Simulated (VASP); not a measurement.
**A VASP study of NiS (r2SCAN): structure first, properties next**

What structure and properties does r2SCAN give NiS, and how near are they to the measured ones? The steps: magnetic order: ferromagnetic, magnetic order: antiferromagnetic within the cell, magnetic order: antiferromagnetic, q = (0, 0, 1/2), magnetic order: antiferromagnetic, q = (1/2, 1/2, 1/2), magnetic order: antiferromagnetic, q = (1/2, 1/2, 0), the orders side by side, full relaxation (r2SCAN), second relaxation, single point with fields (r2SCAN), band structure (r2SCAN), density of states (r2SCAN), independent-particle dielectric function (r2SCAN), band structure (HSE06) and bands along the symmetry lines (TB-mBJ). Left out of this account: 1 further run (core levels: core levels are not valid at this level). The start is a cell from a database of measured crystal structures.

Program: VASP 6.6.1. Level of theory: r2SCAN, spin-polarised from an antiferromagnetic start; plane waves and PAW (Ni, S), in the first sound run; inputs show where later runs differ. Results are calculated unless marked as measured.

**What experiment says.**

“Phonons and Anisotropic Thermal Expansion Behaviour of NiX (X = S, Se, Te)” (2019, arxiv:1902.08005) quotes from earlier work for NiS, hexagonal NiAs type (alpha) (bulk crystal, 293 K): lattice constant a (hexagonal a) 3.4395 Å [literature value quoted for comparison]; lattice constant c (hexagonal c) 5.3514 Å [literature value quoted for comparison].

## 1. Set-up

It takes space group P6_3/mmc (No. 194, hexagonal). The conventional cell has a = 3.430 Å, b = 3.430 Å, c = 5.340 Å, α = 90.00°, β = 90.00°, γ = 120.00°. Ni has 6 S at 2.39 Å and 2 Ni at 2.67 Å nearest. S has 6 Ni at 2.39 Å nearest. Farther neighbours and most contacts between anions are not listed.

As a file:

```xyz
4
Lattice="3.4300 0.0000 0.0000 -1.7150 2.9705 0.0000 0.0000 0.0000 5.3400" Properties=species:S:1:pos:R:3 pbc="T T T"
Ni    0.0000    0.0000    0.0000
Ni    0.0000    0.0000    2.6700
S     0.0000    1.9803    1.3350
S     1.7150    0.9902    4.0050
```

## 2. Magnetic order: ferromagnetic

The properties of a magnet depend on its order, so a few collinear patterns are compared first on the cell as listed, beginning with all moments parallel. r2SCAN adds the kinetic-energy density, costs more than a GGA and is run with LASPH.

Input file INCAR:

```
SYSTEM = NiS
PREC = Accurate
ENCUT = 400
EDIFF = 1E-06
NELM = 100
ISMEAR = 0
SIGMA = 0.05
LREAL = .FALSE.
ALGO = Normal
METAGGA = R2SCAN
LASPH = .TRUE.
NBANDS = 26
ISPIN = 2
MAGMOM = 1 1 0 0
LMAXMIX = 4
LORBIT = 11
LWAVE = .FALSE.
LCHARG = .FALSE.
KPAR = 8
ISIF = 2
```

Input file POSCAR:

```
NiS
1.0
    3.4300000000      0.0000000000      0.0000000000
   -1.7150000000      2.9704671350      0.0000000000
    0.0000000000      0.0000000000      5.3400000000
Ni S
2 2
Direct
    0.0000000000      0.0000000000      0.0000000000
    0.0000000000      0.0000000000      0.5000000000
    0.3333333333      0.6666666667      0.2500000000
    0.6666666667      0.3333333333      0.7500000000
```

Input file KPOINTS:

```
Automatic mesh
0
Gamma
8 8 4
0 0 0
```

Potentials, in the order of the species: Ni and S (PBE family, release 64).

Run with:

```console
mpirun -np 8 vasp_std
```

What it wrote:

```text
[banner, memory and clock lines left out]
running    8 mpi-ranks, on    1 nodes
[...]
|                                                                             |
|           W    W    AA    RRRRR   N    N  II  N    N   GGGG   !!!           |
|           W    W   A  A   R    R  NN   N  II  NN   N  G    G  !!!           |
|           W    W  A    A  R    R  N N  N  II  N N  N  G       !!!           |
|           W WW W  AAAAAA  RRRRR   N  N N  II  N  N N  G  GGG   !            |
|           WW  WW  A    A  R   R   N   NN  II  N   NN  G    G                |
|           W    W  A    A  R    R  N    N  II  N    N   GGGG   !!!           |
|                                                                             |
|     For optimal performance we recommend to set                             |
|       NCORE = 2 up to number-of-cores-per-socket                            |
|     NCORE specifies how many cores store one orbital (NPAR=cpu/NCORE).      |
|     This setting can greatly improve the performance of VASP for DFT.       |
|     The default, NCORE=1 might be grossly inefficient on modern             |
|     multi-core architectures or massively parallel machines. Do your [...]  |
|     Unfortunately you need to use the default for GW and RPA                |
|     calculations (for HF NCORE is supported but not extensively tested      |
|     yet).                                                                   |
|                                                                             |

|                                                                             |
|               ----> ADVICE to this user running VASP <----                  |
|                                                                             |
|     You enforced a specific xc type in the INCAR file but a different       |
|     [... a line on the potential file left out ...]
|     I HOPE YOU KNOW WHAT YOU ARE DOING!                                     |
|                                                                             |

 LDA part: xc-table for (None), standard interpolation
 POSCAR, INCAR and KPOINTS ok, starting setup
[...]
entering main loop
       N       E                     dE             d eps       ncg     rms          rms(c)
DAV:   1     0.173626717308E+03    0.17363E+03   -0.12099E+04  3144   0.119E+03
DAV:   2    -0.308175987591E+02   -0.20444E+03   -0.18921E+03  3232   0.279E+02
DAV:   3    -0.480494500630E+02   -0.17232E+02   -0.16444E+02  3778   0.910E+01
DAV:   4    -0.485456750745E+02   -0.49623E+00   -0.49407E+00  3636   0.154E+01
[...]
DAV:  98    -0.413242396714E+02    0.46713E-04   -0.42736E-05  3428   0.723E-02    0.318E-01
DAV:  99    -0.413241252734E+02    0.11440E-03   -0.59178E-06  3542   0.478E-02    0.311E-01
DAV: 100    -0.413231869391E+02    0.93833E-03   -0.41500E-04  3978   0.475E-01
|                                                                             |
|           W    W    AA    RRRRR   N    N  II  N    N   GGGG   !!!           |
|           W    W   A  A   R    R  NN   N  II  NN   N  G    G  !!!           |
|           W    W  A    A  R    R  N N  N  II  N N  N  G       !!!           |
|           W WW W  AAAAAA  RRRRR   N  N N  II  N  N N  G  GGG   !            |
|           WW  WW  A    A  R   R   N   NN  II  N   NN  G    G                |
|           W    W  A    A  R    R  N    N  II  N    N   GGGG   !!!           |
|                                                                             |
|     The electronic self-consistency was not achieved in the given           |
|     number of steps (NELM). The forces and other quantities evaluated       |
|     might not be reliable so examine the results carefully. If you find     |
|     spurious results, we suggest increasing NELM, if you were close to      |
|     convergence or switching to a different ALGO or adjusting the           |
|     density mixing parameters otherwise.                                    |
|                                                                             |

   1 F= -.41323187E+02 E0= -.41321008E+02  d E =-.435859E-02  mag=     0.9188
```

Wall time 86 s (8 MPI ranks of Intel Xeon 6975P-C (Granite Rapids), shared host); peak memory 1.8 GiB.

Lines that name or quote the potential files are left out of all logs, and their timing lines are given in words.

OUTCAR, selected parts (step 2):

```text
 spin component 1
 k-point     1 :       0.0000    0.0000    0.0000
  band No.  band energies     occupation
    ...
     12       6.5123      1.00000
     13       6.7068      1.00000
     14       6.7068      1.00000
     15       7.3736      1.00000
     16       7.6036      1.00000
     17       9.6686      0.00000
     18       9.6686      0.00000
     19      12.5796      0.00000
     20      13.3600      0.00000
     21      15.6225      0.00000
    ...

 k-point     2 :       0.1250    0.0000    0.0000
  band No.  band energies     occupation
    ...
     12       6.5007      1.00000
     13       6.5110      1.00000
     14       6.8556      1.00000
     15       7.5666      1.00000
     16       7.9208      1.00000
     17       8.9762      0.00000
     18       9.5472      0.00000
     19      13.5053      0.00000
     20      14.2226      0.00000
     21      15.4588      0.00000
    ...

  Total       -1.5844039     -1.5844039     -2.1422891      0.0000000      0.0000000      0.0000000
  in kB      -46.6569507    -46.6569507    -63.0853527      0.0000000      0.0000000      0.0000000
  external PRESSURE =     -52.1330847 kB  Pullay stress =       0.0000000 kB

 POSITION                                       TOTAL-FORCE (eV/Angst)
 -----------------------------------------------------------------------------------
      0.00000      0.00000      0.00000        -0.000000      0.000000     -0.000000
      0.00000      0.00000      2.67000        -0.000000      0.000000     -0.000000
     -0.00000      1.98031      1.33500         0.000000     -0.000000      0.000000
      1.71500      0.99016      4.00500        -0.000000      0.000000     -0.000000
 -----------------------------------------------------------------------------------
    total drift:                               -0.000000      0.000000      0.000000

  FREE ENERGIE OF THE ION-ELECTRON SYSTEM (eV)
  ---------------------------------------------------
  free  energy   TOTEN  =       -41.3231869391 eV

  energy  without entropy=      -41.3188283442  energy(sigma->0) =      -41.32100764

 magnetization (x)
# of ion       s       p       d       tot
------------------------------------------
    1        0.004   0.009   0.418   0.431
    2        0.004   0.009   0.418   0.431
    3        0.018   0.037   0.000   0.055
    4        0.018   0.037   0.000   0.055
--------------------------------------------------
tot          0.044   0.090   0.836   0.971

[... 24 further parts left out ...]
[key lines of the parts left out:]
E-fermi :   8.4295
```

The electronic loop ended without reaching EDIFF, so its numbers are not used.

At the end rms(c) stands at 3e-02, with no steady fall over the second half of the cycles shown.

## 3. Magnetic order: antiferromagnetic within the cell

This step: r2SCAN, spin-polarised from an antiferromagnetic start; plane waves and PAW (Ni, S) (VASP 6.6.1).

Next, a pattern with opposite moments.

Changes to INCAR since step 2:

```diff
@@ -11,5 +11,5 @@
 LASPH = .TRUE.
-NBANDS = 26
+NBANDS = 24
 ISPIN = 2
-MAGMOM = 1 1 0 0
+MAGMOM = 1 -1 0 0
 LMAXMIX = 4
```

POSCAR is that of step 2.

KPOINTS is that of step 2.

Run with:

```console
mpirun -np 8 vasp_std
```

What it wrote:

```text
[banner, memory and clock lines left out]
running    8 mpi-ranks, on    1 nodes
 distrk:  each k-point on    1 cores,    8 groups
 distr:  one band on    1 cores,    1 groups

 POSCAR found type information on POSCAR NiS
 POSCAR found :  2 types and       4 ions
 [... a notice as in an earlier step ...]

 [... a notice as in an earlier step ...]

 LDA part: xc-table for (None), standard interpolation
 POSCAR, INCAR and KPOINTS ok, starting setup
 FFT: planning ... GRIDC
 FFT: planning ... GRID_SOFT
 FFT: planning ... GRID
 WAVECAR not read
 entering main loop
       N       E                     dE             d eps       ncg     rms          rms(c)
DAV:   1     0.167360769726E+03    0.16736E+03   -0.12312E+04  2904   0.129E+03
DAV:   2    -0.326505237730E+02   -0.20001E+03   -0.18636E+03  3064   0.292E+02
DAV:   3    -0.481568387194E+02   -0.15506E+02   -0.14917E+02  3632   0.928E+01
DAV:   4    -0.485943791961E+02   -0.43754E+00   -0.43673E+00  3320   0.160E+01
DAV:   5    -0.486117006828E+02   -0.17321E-01   -0.17318E-01  4016   0.316E+00    0.207E+01
DAV:   6    -0.452963585278E+02    0.33153E+01   -0.36316E+01  3040   0.114E+02    0.258E+01
DAV:   7    -0.413599263150E+02    0.39364E+01   -0.91055E+00  3368   0.785E+01    0.900E+00
DAV:   8    -0.419116566614E+02   -0.55173E+00   -0.16230E+00  4088   0.179E+01    0.595E+00
DAV:   9    -0.418900490661E+02    0.21608E-01   -0.16874E-01  4072   0.108E+01    0.300E+00
DAV:  10    -0.418296645057E+02    0.60385E-01   -0.15288E-01  4352   0.753E+00    0.135E+00
DAV:  11    -0.418327157159E+02   -0.30512E-02   -0.64191E-02  4416   0.250E+00    0.671E-01
DAV:  12    -0.418341768570E+02   -0.14611E-02   -0.37151E-03  3928   0.868E-01    0.438E-01
DAV:  13    -0.418347584564E+02   -0.58160E-03   -0.16132E-03  4424   0.853E-01    0.193E-01
DAV:  14    -0.418348379197E+02   -0.79463E-04   -0.26997E-04  3192   0.230E-01    0.118E-01
DAV:  15    -0.418348574828E+02   -0.19563E-04   -0.14178E-04  4344   0.209E-01    0.292E-02
DAV:  16    -0.418348713023E+02   -0.13820E-04   -0.21461E-05  4136   0.741E-02    0.143E-02
DAV:  17    -0.418348766423E+02   -0.53399E-05   -0.39112E-06  3064   0.192E-02    0.930E-03
DAV:  18    -0.418348781125E+02   -0.14702E-05   -0.79194E-07  1736   0.146E-02    0.503E-03
DAV:  19    -0.418348785274E+02   -0.41487E-06   -0.26423E-07  1720   0.452E-03
   1 F= -.41834879E+02 E0= -.41834879E+02  d E =-.105245E-10  mag=     0.0000
```

The job ended after 16 s (8 MPI ranks; peak memory 1.6 GiB).

From OUTCAR (step 3):

```text
 Found     30 irreducible k-points:

   k-points           NKPTS =     30   k-points in BZ     NKDIM =     30   number of bands    NBANDS=     24

   NELECT =      32.0000    total number of electrons

 E-fermi :   8.5223

 spin component 1
 k-point     1 :       0.0000    0.0000    0.0000
  band No.  band energies     occupation
    ...
     12       6.6095      1.00000
     13       6.9361      1.00000
     14       6.9361      1.00000
     15       7.2394      1.00000
     16       7.6193      1.00000
     17      10.1772      0.00000
     18      10.1773      0.00000
     19      12.6443      0.00000
     20      13.4692      0.00000
     21      15.6989      0.00000
    ...

 k-point     2 :       0.1250    0.0000    0.0000
  band No.  band energies     occupation
    ...
     12       6.5204      1.00000
     13       6.5781      1.00000
     14       6.9458      1.00000
     15       7.2159      1.00000
     16       7.9590      1.00000
     17       9.6651      0.00000
     18      10.1063      0.00000
     19      13.5930      0.00000
     20      14.3485      0.00000
     21      15.5416      0.00000
    ...

 k-point     3 :       0.2500    0.0000    0.0000
  band No.  band energies     occupation
    ...
     12       6.3658      1.00000
     13       6.4038      1.00000
     14       6.7828      1.00000
     15       7.0912      1.00000
     16       7.8127      1.00000
     17       9.5644      0.00000
     18      10.1275      0.00000
     19      13.7298      0.00000
     20      14.7845      0.00000
     21      15.0082      0.00000
    ...

 k-point     4 :       0.3750    0.0000    0.0000
  band No.  band energies     occupation
    ...
     12       6.0559      1.00000
     13       6.3171      1.00000
     14       6.6583      1.00000
     15       6.7998      1.00000
     16       7.4683      1.00000
     17       9.5396      0.00000
     18      10.2627      0.00000
     19      13.3957      0.00000
     20      13.7842      0.00000
     21      14.0947      0.00000
    ...

  Total        1.0704855      1.0704855      0.9959048      0.0000000      0.0000000      0.0000000
  in kB       31.5232689     31.5232689     29.3270435      0.0000000      0.0000000      0.0000000
  external PRESSURE =      30.7911937 kB  Pullay stress =       0.0000000 kB

 POSITION                                       TOTAL-FORCE (eV/Angst)
 -----------------------------------------------------------------------------------
      0.00000      0.00000      0.00000         0.000000     -0.000000      0.000000
      0.00000      0.00000      2.67000         0.000000     -0.000000      0.000000
     -0.00000      1.98031      1.33500         0.000000      0.000000      0.000000
      1.71500      0.99016      4.00500        -0.000000      0.000000     -0.000000
 -----------------------------------------------------------------------------------
    total drift:                               -0.000000      0.000000      0.000000

  FREE ENERGIE OF THE ION-ELECTRON SYSTEM (eV)
  ---------------------------------------------------
  free  energy   TOTEN  =       -41.8348785274 eV

  energy  without entropy=      -41.8348785274  energy(sigma->0) =      -41.83487853

 total charge
# of ion       s       p       d       tot
------------------------------------------
    1        0.383   0.468   8.309   9.161
    2        0.383   0.468   8.309   9.161
    3        1.325   2.412   0.000   3.738
    4        1.325   2.412   0.000   3.738
--------------------------------------------------
tot          3.417   5.761  16.618  25.797

 magnetization (x)
# of ion       s       p       d       tot
------------------------------------------
    1       -0.011  -0.023   1.145   1.111
    2        0.011   0.023  -1.145  -1.111
    3        0.000   0.000   0.000   0.000
    4        0.000   0.000   0.000   0.000
--------------------------------------------------
tot          0.000   0.000   0.000   0.000

[... 8 parts as in an earlier step ...]

[... 4 further parts left out ...]
```

The gap is read on the k-mesh alone, so it is an upper bound where the band edges lie off the mesh. The PAW data sets were made with PBE, which is usual practice but a small mismatch for other functionals. At this level the cell is under a pressure of 3.1 GPa, so at these settings it is away from equilibrium.

A gap read on the k-mesh alone can miss the band edges.

Numbers from this step:

* electronic steps: 19
* electrons: 32
* bands: 24
* irreducible k points: 30
* symmetry operations: 24
* free energy (TOTEN): -41.83 eV
* Fermi energy: 8.522 eV
* pressure: 3.079 GPa
* metallic: no
* valence top at k: 0, 0, 0.5
* conduction bottom at k: 0.25, 0, 0.5
* least direct gap at k: 0.25, 0, 0.25
* gap on the k-mesh: 0.6166 eV
* least direct gap on the k-mesh: 0.9400 eV

Spin moment in the PAW sphere by atom:

```csv
atom,spin moment in the PAW sphere (μB)
Ni1,1.11
Ni2,-1.11
S3,0.00
S4,0.00
```

The run ends antiferromagnetic with a largest moment of 1.11 μB, and the mesh shows a gap of 0.62 eV.

## Mending the failed run

The single point in step 2 didn't reach self-consistency in the 100 steps that NELM allowed. Late in its longest cycle it stood at:

```text
DAV:  98    -0.413242396714E+02    0.46713E-04   -0.42736E-05  3428   0.723E-02    0.318E-01
DAV:  99    -0.413241252734E+02    0.11440E-03   -0.59178E-06  3542   0.478E-02    0.311E-01
DAV: 100    -0.413231869391E+02    0.93833E-03   -0.41500E-04  3978   0.475E-01
```

VASP says so:

```text
 -----------------------------------------------------------------------------
|                                                                             |
|           W    W    AA    RRRRR   N    N  II  N    N   GGGG   !!!           |
|           W    W   A  A   R    R  NN   N  II  NN   N  G    G  !!!           |
|           W    W  A    A  R    R  N N  N  II  N N  N  G       !!!           |
|           W WW W  AAAAAA  RRRRR   N  N N  II  N  N N  G  GGG   !            |
|           WW  WW  A    A  R   R   N   NN  II  N   NN  G    G                |
|           W    W  A    A  R    R  N    N  II  N    N   GGGG   !!!           |
|                                                                             |
|     The electronic self-consistency was not achieved in the given           |
|     number of steps (NELM). The forces and other quantities evaluated       |
|     might not be reliable so examine the results carefully. If you find     |
|     spurious results, we suggest increasing NELM, if you were close to      |
|     convergence or switching to a different ALGO or adjusting the           |
|     density mixing parameters otherwise.                                    |
|                                                                             |
 -----------------------------------------------------------------------------
```

The first run and the new tries:

| run | outcome | wall time |
| --- | --- | --- |
| first run | not converged after 100 cycles | 86 s |
| the same settings | not converged after 100 cycles | 2.7 min |
| more electronic steps | converged after 245 cycles | 8.2 min |

The first run was on 8 MPI ranks of Intel Xeon 6975P-C (Granite Rapids), shared host. The new runs used another build of VASP 6.6.1, on 8 MPI ranks of AMD EPYC (Zen 4) in a virtual machine, shared host. The input that worked differs from the first in these lines:

```diff
-NELM = 100
+NELM = 400
```

Started by `mpirun -np 8 vasp_std`, it ends with:

```text
DAV: 243    -0.413223729046E+02    0.26066E-04   -0.60750E-06  3548   0.250E-02    0.209E-01
DAV: 244    -0.413223326190E+02    0.40286E-04   -0.19185E-06  2148   0.343E-02    0.209E-01
DAV: 245    -0.413223320707E+02    0.54835E-06   -0.79808E-07  1620   0.841E-03
   1 F= -.41322332E+02 E0= -.41320500E+02  d E =-.366391E-02  mag=     0.9405
```

Among its results: energy -41.3205 eV; no gap; pressure -4.01 GPa; moment of the cell 0.941 μB. It met EDIFF with the density's residual, rms(c), still at 0.021, so the density is only roughly settled. The atoms that started with a large moment end with +0.40 and +0.40 μB. A cycle that is hard to converge can have several self-consistent states close together, and this doesn't show that it found the lowest.

(Continued in part 2 of 8.)

[Lines on the potential files, build, host, timing and source positions are cut from VASP's logs without a mark.]

[Logs are printed without paths, hosts, clocks, repeated set-up lines and the standing remarks that a program may print on its own settings, such as how far it seeks lower states.]

[Hosts, paths, dates, database ids (printed as entryN), source tags and the programs' standing remarks are cut or masked in the printed files.]

[In band tables of VASP the shares of atoms and orbitals are scaled to a sum of 1 inside the atoms' spheres.]
